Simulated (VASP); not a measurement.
# Rhodium: structure and properties in VASP, part 6 of 6

Wanted: the relaxed cell of Rhodium and its properties. Left out of this account: at least 1 further run (phonons: it ended without a result to show). The start is a cell from a database of measured crystal structures.

VASP 6.6.1; r2SCAN with rVV10; plane waves and PAW (Rh_pv).

Still holding for the runs below: This run has no spin polarisation. Its electron count is odd, so without a moment it is a metal by construction. Spin-orbit coupling is off here; it would split degenerate levels.

So far. Step 14 (Volume scan with r2SCAN + rVV10 (run 7)): The pressure falls from -10.64 to -14.99 GPa. The parabola predicted -14.83 GPa, +0.17 GPa off. Step 16 (Fit for r2SCAN + rVV10): The fit over cells of fixed shape and fractional positions puts the volume +0.39 % from the relaxed one. At a finite cutoff and mesh the minimum of the energy and the zero of the stress don't quite coincide, and the relaxation stops at a threshold. The relaxed cell has a = 3.789 Å (conventional setting).

## 17. Independent-particle dielectric function (r2SCAN + rVV10)

This step: r2SCAN with rVV10; plane waves and PAW (Rh_pv) (VASP 6.6.1).

LOPTICS sums transitions from filled to empty bands. The mesh is finer than in the run before. NBANDS is raised for it.

Contents of INCAR:

```
SYSTEM = Rh
PREC = Accurate
ENCUT = 400
EDIFF = 1E-06
NELM = 100
ISMEAR = 1
SIGMA = 0.2
LREAL = .FALSE.
ALGO = Normal
METAGGA = R2SCAN
LUSE_VDW = .TRUE.
IVDW_NL = 2
BPARAM = 11.95
CPARAM = 0.0093
LASPH = .TRUE.
NBANDS = 15
LORBIT = 11
LWAVE = .FALSE.
LCHARG = .FALSE.
KPAR = 2
LOPTICS = .TRUE.
NEDOS = 1500
CSHIFT = 0.1
```

Contents of POSCAR:

```
Rh
1.0
    0.0000000000      1.8944608082      1.8944608082
    1.8944608082      0.0000000000      1.8944608082
    1.8944608082      1.8944608082      0.0000000000
Rh
1
Direct
    0.0000000000      0.0000000000      0.0000000000
```

Contents of KPOINTS:

```
Automatic mesh
0
Gamma
18 18 18
0 0 0
```

The projector-augmented-wave data sets are Rh_pv (PBE family, release 64).

On the command line:

```bash
> mpirun -np 2 vasp_std
```

Log:

```text
[... set-up lines as in an earlier step ...]
 entering main loop
       N       E                     dE             d eps       ncg     rms          rms(c)
Total rVV10 correction in eV:      0.3174007    15.8182988
Total rVV10 correction in eV:      0.3174007    15.8182988
DAV:   1     0.851802320607E+02    0.85180E+02   -0.74896E+03  5957   0.905E+02
DAV:   2    -0.273946540747E+02   -0.11257E+03   -0.10770E+03  6732   0.297E+02
DAV:   3    -0.288485446230E+02   -0.14539E+01   -0.14524E+01  6641   0.373E+01
DAV:   4    -0.288535974150E+02   -0.50528E-02   -0.50527E-02  6977   0.224E+00
DAV:   5    -0.288536362673E+02   -0.38852E-04   -0.38852E-04  6795   0.171E-01    0.134E+01
Total rVV10 correction in eV:      0.2960727    15.8182996
Total rVV10 correction in eV:      0.2960727    15.8182996
DAV:   6    -0.238394945526E+02    0.50141E+01   -0.34660E+00  5920   0.254E+01    0.256E+00
Total rVV10 correction in eV:      0.2971959    15.8182997
Total rVV10 correction in eV:      0.2971959    15.8182997
DAV:   7    -0.238419468099E+02   -0.24523E-02   -0.48102E-02  6410   0.295E+00    0.177E+00
Total rVV10 correction in eV:      0.2951163    15.8182997
Total rVV10 correction in eV:      0.2951163    15.8182997
DAV:   8    -0.238401685123E+02    0.17783E-02   -0.41713E-03  6739   0.766E-01    0.323E-01
Total rVV10 correction in eV:      0.2943665    15.8182997
Total rVV10 correction in eV:      0.2943665    15.8182997
DAV:   9    -0.238401613494E+02    0.71630E-05   -0.63371E-04  6893   0.298E-01    0.268E-02
Total rVV10 correction in eV:      0.2942154    15.8182997
Total rVV10 correction in eV:      0.2942154    15.8182997
DAV:  10    -0.238402055494E+02   -0.44200E-04   -0.10853E-04  6851   0.122E-01    0.374E-02
Total rVV10 correction in eV:      0.2943103    15.8182997
Total rVV10 correction in eV:      0.2943103    15.8182997
DAV:  11    -0.238401936034E+02    0.11946E-04   -0.10929E-05  6200   0.446E-02    0.782E-04
Total rVV10 correction in eV:      0.2943158    15.8182997
Total rVV10 correction in eV:      0.2943158    15.8182997
DAV:  12    -0.238401935622E+02    0.41206E-07   -0.14664E-07  4031   0.431E-03
Total rVV10 correction in eV:      0.2943125    15.8182997
Total rVV10 correction in eV:      0.2943125    15.8182997
Total rVV10 correction in eV:      0.2943134    15.8182997
Total rVV10 correction in eV:      0.2943134    15.8182997
   1 F= -.23840194E+02 E0= -.23840037E+02  d E =-.470608E-03
 optical routines
 imaginary and real dielectric function
 direction            1
 direction            2
 direction            3
```

Wall time 42 s (2 MPI ranks of Intel Xeon 6975P-C (Granite Rapids), shared host); peak memory 0.37 GiB; 82 s of CPU time.

Parts of OUTCAR (step 17):

```text
   k-points           NKPTS =    195   k-points in BZ     NKDIM =    195   number of bands    NBANDS=     15

   NELECT =      15.0000    total number of electrons

 E-fermi :  11.9350

 k-point     1 :       0.0000    0.0000    0.0000
  band No.  band energies     occupation
    ...
      5       8.6948      2.00000
      6       8.6948      2.00000
      7       8.6948      2.00000
      8      10.8371      2.00000
      9      10.8371      2.00000
     10      28.6133      0.00000
     11      29.2845      0.00000
     12      34.4268      0.00000
     13      34.4268      0.00000
     14      34.4268      0.00000
    ...

  Total        0.0103175      0.0103175      0.0103175     -0.0000000     -0.0000000      0.0000000
  in kB        1.2156152      1.2156152      1.2156152     -0.0000000     -0.0000000      0.0000000
  external PRESSURE =       1.2156152 kB  Pullay stress =       0.0000000 kB

 POSITION                                       TOTAL-FORCE (eV/Angst)
 -----------------------------------------------------------------------------------
      0.00000      0.00000      0.00000         0.000000      0.000000     -0.000000
 -----------------------------------------------------------------------------------
    total drift:                               -0.000000      0.000000      0.000000

  FREE ENERGIE OF THE ION-ELECTRON SYSTEM (eV)
  ---------------------------------------------------
  free  energy   TOTEN  =       -23.8401935622 eV

  energy  without entropy=      -23.8397229543  energy(sigma->0) =      -23.84003669

 plasma frequency squared (from intraband transitions) (eV^2)
  --------------------------------------------------------------------------------------
     101.926       0.000      -0.000
       0.000     101.926       0.000
       0.000       0.000     101.926

[... 7 parts as in an earlier step ...]

[... 9 further parts left out ...]
```

These are independent-particle spectra without excitons or local fields. Fine structure and low peaks depend on the mesh and on CSHIFT. The intraband (Drude) part is not in this spectrum.

This step gave:

```
bands                   : 15
irreducible k-points    : 195
free energy (TOTEN)     : -23.84 eV
energy at zero smearing : -23.84 eV
Fermi energy            : 11.94 eV
pressure                : 0.1216 GPa
```

The imaginary dielectric function, xx has structure finer than the step of the table below, so its rows give means over 1 eV, whole bins alone (the curve runs from 0 to 24.9 eV). Peaks (eV: height): 0.2: 267, 1.0: 75.0.

The imaginary dielectric function, xx by photon energy; means over each step:

photon energy (eV), imaginary dielectric function, xx and a bar:
```
        1         56 ##############################
        2         30 ################
        3         16 ########
        4          7 ###
        5          4 ##
        6          3 #
        7          2 #
        8          2 
        9          1 
       10          1 
       11          2 
       12          2 #
       13          2 #
       14          2 #
       15          2 
       16          2 
       17          2 
       18          2 #
       19          2 #
       20          3 #
       21          4 #
       22          2 #
       23          2 
       24          2
```

The real dielectric function, xx by photon energy:

photon energy (eV), real dielectric function, xx and a bar from the least value:
```
        0        405 ##############################
        1         23 ##
        2         -9 
        3         -7 
        4         -8 
        5         -3 
        6         -2 #
        7         -1 #
        8          0 #
        9          1 #
       10          1 #
       11          2 #
       12          1 #
       13          2 #
       14          1 #
       15          1 #
       16          1 #
       17          2 #
       18          1 #
       19          2 #
       20          1 #
       21          0 #
       22         -1 #
       23          0 #
       24         -1 #
```

## 18. Outcome

* relaxed volume: 13.60 Å³/atom
* relaxed conventional cell a, b, c: 3.789, 3.789, 3.789 Å
* space group after relaxing, within 0.02 Å: Fm-3m (No. 225)
* band gap: none, a metal
* DOS at the Fermi level: 1.24 states/eV/cell
* bulk modulus from the fit: 292 GPa
* volume from the fit: 13.7 Å³/atom

With r2SCAN + rVV10, Rhodium relaxes to 13.60 Å³/atom in space group Fm-3m (held by the symmetry of the run), comes out as a metal and has a bulk modulus of 292 GPa. Against the listed cell the volume lies -1.1 %. Band structure (r2SCAN + rVV10): Of the bands kept, 4 cross the Fermi level on this path. Spin-orbit coupling is left out; it would split some degenerate bands. No search among competing phases was made. All values are for a static lattice at zero temperature.

## Going back: too low a cutoff for the pressure

The scan discussed here is from an earlier part, so its input isn't shown above.

This study has ENCUT = 400 eV for its scan of the volume. The stress converges more slowly with the cutoff than energy differences do. VASP takes it at a fixed set of plane waves, and what an incomplete set leaves out, the Pulay stress, makes the pressure too low and a relaxed cell too small. VASP doesn't warn of that. The scan shows it: its pressures should equal -dE/dV of its own energies, but lie 1.3 GPa below on average.

The scan's 7 single points are repeated at higher cutoffs. Changes from the first run's INCAR to the rerun's:

```diff
-ENCUT = 400
+ENCUT = 680
```

Started by `mpirun -np 2 vasp_std`, the last run ends with:

```text
DAV:  10    -0.238047069071E+02   -0.48237E-04   -0.14908E-04  1982   0.153E-01    0.309E-02
Total rVV10 correction in eV:      0.3064550    15.8182986
Total rVV10 correction in eV:      0.3064550    15.8182986
DAV:  11    -0.238046958777E+02    0.11029E-04   -0.12342E-05  1927   0.486E-02    0.110E-03
Total rVV10 correction in eV:      0.3064616    15.8182986
Total rVV10 correction in eV:      0.3064616    15.8182986
DAV:  12    -0.238046959352E+02   -0.57557E-07   -0.19466E-07  1101   0.546E-03
Total rVV10 correction in eV:      0.3064580    15.8182986
Total rVV10 correction in eV:      0.3064580    15.8182986
Total rVV10 correction in eV:      0.3064587    15.8182986
Total rVV10 correction in eV:      0.3064587    15.8182986
   1 F= -.23804696E+02 E0= -.23805864E+02  d E =0.350488E-02
```

The runs side by side (E is the free energy, in a Birch-Murnaghan fit):

| run | ENCUT (eV) | pressure less -dE/dV (GPa) | volume at zero pressure (Å³/atom) | volume at the energy's minimum (Å³/atom) | wall time |
| --- | --- | --- | --- | --- | --- |
| first runs | 400 | -1.26 | 13.593 | 13.650 | 2.4 min on 2 ranks, 7 runs |
| the same again | 400 | -1.26 | 13.593 | 13.650 | 3.6 min on 2 ranks, 7 runs |
| test | 520 | -0.11 | 13.644 | 13.650 | 5.4 min on 2 ranks, 7 runs |
| rerun | 680 | -0.05 | 13.646 | 13.649 | 8 min on 2 ranks, 7 runs |

The last two rows agree within 0.002 Å³/atom and 0.06 GPa, so the tabulated values have converged to about that. The first runs were on 2 MPI ranks of Intel Xeon 6975P-C (Granite Rapids), shared host. The later ones used another build of VASP 6.6.1, on AMD EPYC (Zen 3 and Zen 4) in virtual machines on shared hosts, so their times compare only roughly.

At the higher cutoff the two pressures agree within 0.06 GPa on average. The volume at zero pressure goes from 13.593 to 13.646 Å³/atom, while the volume at the energy's minimum goes from 13.650 to 13.649 Å³/atom. So pressures above at the first cutoff are too low by about 1.2 GPa, and a cell relaxed on them is too small by about 0.4 % in volume. The properties computed on that cell weren't redone in this section.

[Lines on the potential files, build, host, timing and source positions are cut from VASP's logs without a mark.]

[Logs are printed without paths, hosts, clocks, repeated set-up lines and the standing remarks that a program may print on its own settings, such as how far it seeks lower states.]

[Hosts, paths, dates, database ids (printed as entryN), source tags and the programs' standing remarks are cut or masked in the printed files.]

[In band tables of VASP the shares of atoms and orbitals are scaled to a sum of 1 inside the atoms' spheres.]
